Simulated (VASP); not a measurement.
# GW on Cu2O (Cuprite), part 2 of 4

How does the gap of Cu2O (Cuprite) change from the starting functional to GW? The cell has space group Pn-3m. The start is a cell from a database of measured crystal structures.

VASP 6.6.1, plane waves and PAW; the level of theory is named at each step.

So far, gap on the k-mesh (eV): step 3 (empty bands, functional LDA) 0.542.

The database entry behind the starting cell differs from later determinations by our own check (0.1 to 0.3 % short, probably kX units), so it need not match the best structure at ambient conditions.

## 4. evGW0

This step: evGW0 on LDA, no spin polarisation; plane waves and PAW (Cu_GW, O_GW) (VASP 6.6.1).

The lowest NBANDSGW levels in G are updated for four passes while W stays fixed, so the result depends less on the starting levels.

INCAR reads:

```
SYSTEM = Cu2O
PREC = Accurate
ENCUT = 440
ISMEAR = 0
SIGMA = 0.01
LREAL = .FALSE.
GGA = CA
NBANDS = 504
ALGO = EVGW0
NELMGW = 4
ENCUTGW = 200
NOMEGA = 48
PRECFOCK = Fast
NBANDSGW = 40
LWAVE = .FALSE.
LCHARG = .FALSE.
```

POSCAR reads:

```
Cu2O
1.0
    4.2600000000      0.0000000000      0.0000000000
    0.0000000000      4.2600000000      0.0000000000
    0.0000000000      0.0000000000      4.2600000000
Cu O
4 2
Direct
    0.2500000000      0.2500000000      0.2500000000
    0.2500000000      0.7500000000      0.7500000000
    0.7500000000      0.7500000000      0.2500000000
    0.7500000000      0.2500000000      0.7500000000
    0.0000000000      0.0000000000      0.0000000000
    0.5000000000      0.5000000000      0.5000000000
```

KPOINTS reads:

```
Automatic mesh
0
Gamma
4 4 4
0 0 0
```

PAW data sets: Cu_GW and O_GW (LDA family, release 64).

Command:

```sh
$ mpirun -np 8 vasp_std
```

The program printed:

```text
[banner, memory and clock lines left out]
running    8 mpi-ranks, on    1 nodes
 distrk:  each k-point on    8 cores,    1 groups
 distr:  one band on    1 cores,    8 groups

 POSCAR found type information on POSCAR CuO
 POSCAR found :  2 types and       6 ions
 [... a notice as in an earlier step ...]

|                                                                             |
|           W    W    AA    RRRRR   N    N  II  N    N   GGGG   !!!           |
|           W    W   A  A   R    R  NN   N  II  NN   N  G    G  !!!           |
|           W    W  A    A  R    R  N N  N  II  N N  N  G       !!!           |
|           W WW W  AAAAAA  RRRRR   N  N N  II  N  N N  G  GGG   !            |
|           WW  WW  A    A  R   R   N   NN  II  N   NN  G    G                |
|           W    W  A    A  R    R  N    N  II  N    N   GGGG   !!!           |
|                                                                             |
|     The default for ENCUTGWSOFT is different in this version of VASP.       |
|     please manually set ENCUTGWSOFT =200 in the INCAR file.                 |
|                                                                             |

 LDA part: xc-table for (Slater(with rela. corr.)+CA(PZ))
 , standard interpolation
 found WAVECAR, reading the header
 POSCAR, INCAR and KPOINTS ok, starting setup
 FFT: planning ... GRIDC
 FFT: planning ... GRID_SOFT
 FFT: planning ... GRID
 reading WAVECAR
 the WAVECAR file was read successfully
 initial charge from wavefunction
 available memory per node:     61.95 GB, setting MAXMEM to     63441

 The Fermi energy was updated, please check that it is located mid-gap
 values below the HOMO (VB) or above the LUMO (CB) will cause erroneous energies
 E-fermi :   3.3255

 calculate exact exchange contribution
 the WAVEDER file was read successfully
|                                                                             |
|           W    W    AA    RRRRR   N    N  II  N    N   GGGG   !!!           |
|           W    W   A  A   R    R  NN   N  II  NN   N  G    G  !!!           |
|           W    W  A    A  R    R  N N  N  II  N N  N  G       !!!           |
|           W WW W  AAAAAA  RRRRR   N  N N  II  N  N N  G  GGG   !            |
|           WW  WW  A    A  R   R   N   NN  II  N   NN  G    G                |
|           W    W  A    A  R    R  N    N  II  N    N   GGGG   !!!           |
|                                                                             |
|     Automatic setting of frequency mesh for GW failed. Frequency mesh       |
|     properly not suitable for determining QP energies. Consider             |
|     increasing number of kpoints.                                           |
|                                                                             |

energies w=
    0.000    0.000    0.302    0.000    0.602    0.000    0.901    0.000
    1.195    0.000    1.485    0.000    1.771    0.000    2.051    0.000
    2.326    0.000    2.595    0.000    2.860    0.000    3.121    0.000
    3.378    0.000    3.632    0.000    3.884    0.000    4.134    0.000
    4.385    0.000    4.637    0.000    4.891    0.000    5.148    0.000
    5.409    0.000    5.677    0.000    5.954    0.000    6.240    0.000
    6.538    0.000    6.851    0.000    7.182    0.000    7.533    0.000
    7.910    0.000    8.318    0.000    8.761    0.000    9.248    0.000
    9.789    0.000   10.396    0.000   11.085    0.000   11.877    0.000
   12.800    0.000   13.894    0.000   15.213    0.000   16.841    0.000
   18.900    0.000   21.592    0.000   25.259    0.000   30.541    0.000
   38.785    0.000   53.401    0.000   86.255    0.000  226.649    0.000
 responsefunction array rank=     512
 LDA part: xc-table for (Slater(with rela. corr.)+CA(PZ))
 , standard interpolation

 min. memory requirement per mpi rank    485.2 MB, per node   3881.5 MB

 allocating   6 responsefunctions rank=   512
 shmem allocating  48 responsefunctions rank=   512
 response function shared by NCSHMEM nodes    1
 Doing            6  frequencies on each core in blocks of           48
NQ=   1    0.0000    0.0000    0.0000,
|.........|.........|.........|.........|.........|.........|.........|.........
 performed       2109000 updates of chi_q(r,r)
 total number of BLAS operations       3969.06 Gflops
NQ=   2    0.2500    0.0000    0.0000,
|.........|.........|.........|.........|.........|.........|.........|.........
 performed       5347000 updates of chi_q(r,r)
 total number of BLAS operations      10290.85 Gflops
NQ=   3    0.5000    0.0000    0.0000,
|.........|.........|.........|.........|.........|.........|.........|.........
 performed       8060000 updates of chi_q(r,r)
 total number of BLAS operations      15335.04 Gflops
NQ=   4    0.2500    0.2500    0.0000,
|.........|.........|.........|.........|.........|.........|.........|.........
 performed      12185000 updates of chi_q(r,r)
 total number of BLAS operations      23818.04 Gflops
NQ=   5    0.5000    0.2500    0.0000,
|.........|.........|.........|.........|.........|.........|.........|.........
 performed      16269000 updates of chi_q(r,r)
 total number of BLAS operations      31857.57 Gflops
NQ=   6    0.5000    0.5000    0.0000,
|.........|.........|.........|.........|.........|.........|.........|.........
 performed      18942000 updates of chi_q(r,r)
 total number of BLAS operations      37204.90 Gflops
NQ=   7    0.2500    0.2500    0.2500,
|.........|.........|.........|.........|.........|.........|.........|.........
 performed      21857000 updates of chi_q(r,r)
 total number of BLAS operations      42782.32 Gflops
NQ=   8    0.5000    0.2500    0.2500,
|.........|.........|.........|.........|.........|.........|.........|.........
 performed      25820000 updates of chi_q(r,r)
 total number of BLAS operations      50583.79 Gflops
NQ=   9    0.5000    0.5000    0.2500,
|.........|.........|.........|.........|.........|.........|.........|.........
 performed      29058000 updates of chi_q(r,r)
 total number of BLAS operations      57164.11 Gflops
NQ=  10    0.5000    0.5000    0.5000,
|.........|.........|.........|.........|.........|.........|.........|.........
 performed      31167000 updates of chi_q(r,r)
 total number of BLAS operations      61051.76 Gflops
 resolving degeneracies of screened two electron integrals

 calculate QP shifts <psi_nk| G(iteration)W_0 |psi_nk>: iteration 1
 allocating   6 responsefunctions rank=   512
 shmem allocating  48 responsefunctions rank=   512
 response function shared by NCSHMEM nodes    1
 Doing            6  frequencies on each core in blocks of           48
NQ=   1    0.0000    0.0000    0.0000,
|.........|.........|.........|.........|.........|.........|.........|.........
 performed       2109000 updates of chi_q(r,r)
 total number of BLAS operations       3969.06 Gflops
NQ=   2    0.2500    0.0000    0.0000,
|.........|.........|.........|.........|.........|.........|.........|.........
 performed       5347000 updates of chi_q(r,r)
 total number of BLAS operations      10290.85 Gflops
NQ=   3    0.5000    0.0000    0.0000,
|.........|.........|.........|.........|.........|.........|.........|.........
 performed       8060000 updates of chi_q(r,r)
 total number of BLAS operations      15335.04 Gflops
NQ=   4    0.2500    0.2500    0.0000,
|.........|.........|.........|.........|.........|.........|.........|.........
 performed      12185000 updates of chi_q(r,r)
 total number of BLAS operations      23818.04 Gflops
NQ=   5    0.5000    0.2500    0.0000,
|.........|.........|.........|.........|.........|.........|.........|.........
 performed      16269000 updates of chi_q(r,r)
 total number of BLAS operations      31857.57 Gflops
NQ=   6    0.5000    0.5000    0.0000,
|.........|.........|.........|.........|.........|.........|.........|.........
 performed      18942000 updates of chi_q(r,r)
 total number of BLAS operations      37204.90 Gflops
NQ=   7    0.2500    0.2500    0.2500,
|.........|.........|.........|.........|.........|.........|.........|.........
 performed      21857000 updates of chi_q(r,r)
 total number of BLAS operations      42782.32 Gflops
NQ=   8    0.5000    0.2500    0.2500,
|.........|.........|.........|.........|.........|.........|.........|.........
 performed      25820000 updates of chi_q(r,r)
 total number of BLAS operations      50583.79 Gflops
NQ=   9    0.5000    0.5000    0.2500,
|.........|.........|.........|.........|.........|.........|.........|.........
 performed      29058000 updates of chi_q(r,r)
 total number of BLAS operations      57164.11 Gflops
NQ=  10    0.5000    0.5000    0.5000,
|.........|.........|.........|.........|.........|.........|.........|.........
 performed      31167000 updates of chi_q(r,r)
 total number of BLAS operations      61051.76 Gflops
 resolving degeneracies of screened two electron integrals

 calculate QP shifts <psi_nk| G(iteration)W_0 |psi_nk>: iteration 2
 allocating   6 responsefunctions rank=   512
 shmem allocating  48 responsefunctions rank=   512
 response function shared by NCSHMEM nodes    1
 Doing            6  frequencies on each core in blocks of           48
NQ=   1    0.0000    0.0000    0.0000,
|.........|.........|.........|.........|.........|.........|.........|.........
 performed       2109000 updates of chi_q(r,r)
 total number of BLAS operations       3969.06 Gflops
NQ=   2    0.2500    0.0000    0.0000,
|.........|.........|.........|.........|.........|.........|.........|.........
 performed       5347000 updates of chi_q(r,r)
 total number of BLAS operations      10290.85 Gflops
NQ=   3    0.5000    0.0000    0.0000,
|.........|.........|.........|.........|.........|.........|.........|.........
 performed       8060000 updates of chi_q(r,r)
 total number of BLAS operations      15335.04 Gflops
NQ=   4    0.2500    0.2500    0.0000,
|.........|.........|.........|.........|.........|.........|.........|.........
 performed      12185000 updates of chi_q(r,r)
 total number of BLAS operations      23818.04 Gflops
NQ=   5    0.5000    0.2500    0.0000,
|.........|.........|.........|.........|.........|.........|.........|.........
 performed      16269000 updates of chi_q(r,r)
 total number of BLAS operations      31857.57 Gflops
NQ=   6    0.5000    0.5000    0.0000,
|.........|.........|.........|.........|.........|.........|.........|.........
 performed      18942000 updates of chi_q(r,r)
 total number of BLAS operations      37204.90 Gflops
NQ=   7    0.2500    0.2500    0.2500,
|.........|.........|.........|.........|.........|.........|.........|.........
 performed      21857000 updates of chi_q(r,r)
 total number of BLAS operations      42782.32 Gflops
NQ=   8    0.5000    0.2500    0.2500,
|.........|.........|.........|.........|.........|.........|.........|.........
 performed      25820000 updates of chi_q(r,r)
 total number of BLAS operations      50583.79 Gflops
NQ=   9    0.5000    0.5000    0.2500,
|.........|.........|.........|.........|.........|.........|.........|.........
 performed      29058000 updates of chi_q(r,r)
 total number of BLAS operations      57164.11 Gflops
NQ=  10    0.5000    0.5000    0.5000,
|.........|.........|.........|.........|.........|.........|.........|.........
 performed      31167000 updates of chi_q(r,r)
 total number of BLAS operations      61051.76 Gflops
 resolving degeneracies of screened two electron integrals

 calculate QP shifts <psi_nk| G(iteration)W_0 |psi_nk>: iteration 3
 allocating   6 responsefunctions rank=   512
 shmem allocating  48 responsefunctions rank=   512
 response function shared by NCSHMEM nodes    1
 Doing            6  frequencies on each core in blocks of           48
NQ=   1    0.0000    0.0000    0.0000,
|.........|.........|.........|.........|.........|.........|.........|.........
 performed       2109000 updates of chi_q(r,r)
 total number of BLAS operations       3969.06 Gflops
NQ=   2    0.2500    0.0000    0.0000,
|.........|.........|.........|.........|.........|.........|.........|.........
 performed       5347000 updates of chi_q(r,r)
 total number of BLAS operations      10290.85 Gflops
NQ=   3    0.5000    0.0000    0.0000,
|.........|.........|.........|.........|.........|.........|.........|.........
 performed       8060000 updates of chi_q(r,r)
 total number of BLAS operations      15335.04 Gflops
NQ=   4    0.2500    0.2500    0.0000,
|.........|.........|.........|.........|.........|.........|.........|.........
 performed      12185000 updates of chi_q(r,r)
 total number of BLAS operations      23818.04 Gflops
NQ=   5    0.5000    0.2500    0.0000,
|.........|.........|.........|.........|.........|.........|.........|.........
 performed      16269000 updates of chi_q(r,r)
 total number of BLAS operations      31857.57 Gflops
NQ=   6    0.5000    0.5000    0.0000,
|.........|.........|.........|.........|.........|.........|.........|.........
 performed      18942000 updates of chi_q(r,r)
 total number of BLAS operations      37204.90 Gflops
NQ=   7    0.2500    0.2500    0.2500,
|.........|.........|.........|.........|.........|.........|.........|.........
 performed      21857000 updates of chi_q(r,r)
 total number of BLAS operations      42782.32 Gflops
NQ=   8    0.5000    0.2500    0.2500,
|.........|.........|.........|.........|.........|.........|.........|.........
 performed      25820000 updates of chi_q(r,r)
 total number of BLAS operations      50583.79 Gflops
NQ=   9    0.5000    0.5000    0.2500,
|.........|.........|.........|.........|.........|.........|.........|.........
 performed      29058000 updates of chi_q(r,r)
 total number of BLAS operations      57164.11 Gflops
NQ=  10    0.5000    0.5000    0.5000,
|.........|.........|.........|.........|.........|.........|.........|.........
 performed      31167000 updates of chi_q(r,r)
 total number of BLAS operations      61051.76 Gflops
 resolving degeneracies of screened two electron integrals

 calculate QP shifts <psi_nk| G(iteration)W_0 |psi_nk>: iteration 4
 entering main loop
```

Run time: 29 min. Hardware: 8 MPI ranks of Intel Xeon Platinum 8259CL at 2.50GHz (Skylake/Cascade Lake), shared host; peak memory 4.2 GiB.

## Correction: the frequency grid was too coarse

The log of the run of step 4 flags a fault:

```text
 -----------------------------------------------------------------------------
|                                                                             |
|           W    W    AA    RRRRR   N    N  II  N    N   GGGG   !!!           |
|           W    W   A  A   R    R  NN   N  II  NN   N  G    G  !!!           |
|           W    W  A    A  R    R  N N  N  II  N N  N  G       !!!           |
|           W WW W  AAAAAA  RRRRR   N  N N  II  N  N N  G  GGG   !            |
|           WW  WW  A    A  R   R   N   NN  II  N   NN  G    G                |
|           W    W  A    A  R    R  N    N  II  N    N   GGGG   !!!           |
|                                                                             |
|     Automatic setting of frequency mesh for GW failed. Frequency mesh       |
|     properly not suitable for determining QP energies. Consider             |
|     increasing number of kpoints.                                           |
|                                                                             |
 -----------------------------------------------------------------------------
```

With NOMEGA = 48 and the range left to VASP, the grid reaches 227 eV, and near 10 eV its points lie 0.61 eV apart. Its first step, 0.30 eV, is too large beside a starting gap of 0.54 eV. The warning suggests more k points, but the grid itself can be refined on the same mesh. A coarse grid also brings a wide broadening, because the default CSHIFT goes as OMEGAMAX/NOMEGA, and that shifts the quasiparticle levels.

The cure is more frequencies, with the end of the grid's dense part (OMEGAMAX) set by hand. CSHIFT is fixed as well, or the broadening would change with every grid. After a fresh ground state and empty bands, the GW step runs with these changes:

```diff
-NOMEGA = 48
+NOMEGA = 384
+MAXMEM = 1400
+OMEGAMAX = 30
+CSHIFT = 0.2
```

MAXMEM only caps each rank's memory. Started by `mpirun -np 28 vasp_std`, it gives these band edges in OUTCAR:

```text
 k-point   1 :       0.0000    0.0000    0.0000
  band No. old QP-enery  QP-energies   sigma(KS)   T+V_ion+V_H  V^pw_x(r,r')   Z            occupation Imag(sigma)
    ...
     28       2.7361       2.7295     -20.2188      22.9448     -26.2763       0.6547       2.0000       0.0482
     29       4.3494       4.3502     -18.2767      22.6273     -16.7012       0.6793       0.0000      -0.0621
```

One finer run alone wouldn't show convergence, so it is part of a series:

| run | NOMEGA | OMEGAMAX (eV) | CSHIFT (eV) | spacing near 10 eV (eV) | grid warning | gap (eV) | wall time |
| --- | --- | --- | --- | --- | --- | --- | --- |
| first run | 48 | default | default | 0.61 | yes | 1.673 | 29 min |
| the same again | 48 | default | default | 0.61 | yes | 1.672 | 18 min |
| test | 192 | 30 | 0.4 | 0.20 | no | 1.658 | 28 min |
| test | 192 | 30 | 0.2 | 0.20 | no | 1.621 | 33 min |
| rerun | 384 | 30 | 0.2 | 0.15 | no | 1.621 | 46 min |
| test | 384 | 30 | 0.1 | 0.15 | no | 1.609 | 47 min |

Doubling the grid from 192 to 384 points moves the gap by under 1 meV, and the warning is gone. Halving the broadening from 0.4 to 0.2 eV moves it by 37 meV, and halving it again by 12 meV. The rerun is thus converged in the frequency integration to about 0.03 eV. The first run was on 8 MPI ranks of Intel Xeon Platinum 8259CL at 2.50GHz (Skylake/Cascade Lake), shared host. The new runs used another build of VASP 6.6.1, on 28 MPI ranks of AMD EPYC (Zen 4) in a virtual machine, shared host.

The quasiparticle gap on this mesh is 1.62 eV, not 1.67 eV: the first grid put it 0.05 eV (3 %) too high. The GW correction to the starting gap is +1.08 eV in place of +1.13 eV. Anything else that rests on VASP's first quasiparticle levels still carries the first grid's error. Convergence in the bands, the response cutoff and the k mesh is a separate matter, which this test doesn't settle.

(Continued in part 3 of 4.)

[Lines on the potential files, build, host, timing and source positions are cut from VASP's logs without a mark.]

[Logs are printed without paths, hosts, clocks, repeated set-up lines and the standing remarks that a program may print on its own settings, such as how far it seeks lower states.]

[Hosts, paths, dates, database ids (printed as entryN), source tags and the programs' standing remarks are cut or masked in the printed files.]

[Pressures printed for these runs are not shown converged in the cutoff: they can be off by several GPa and have the wrong sign.]

[In band tables of VASP the shares of atoms and orbitals are scaled to a sum of 1 inside the atoms' spheres.]
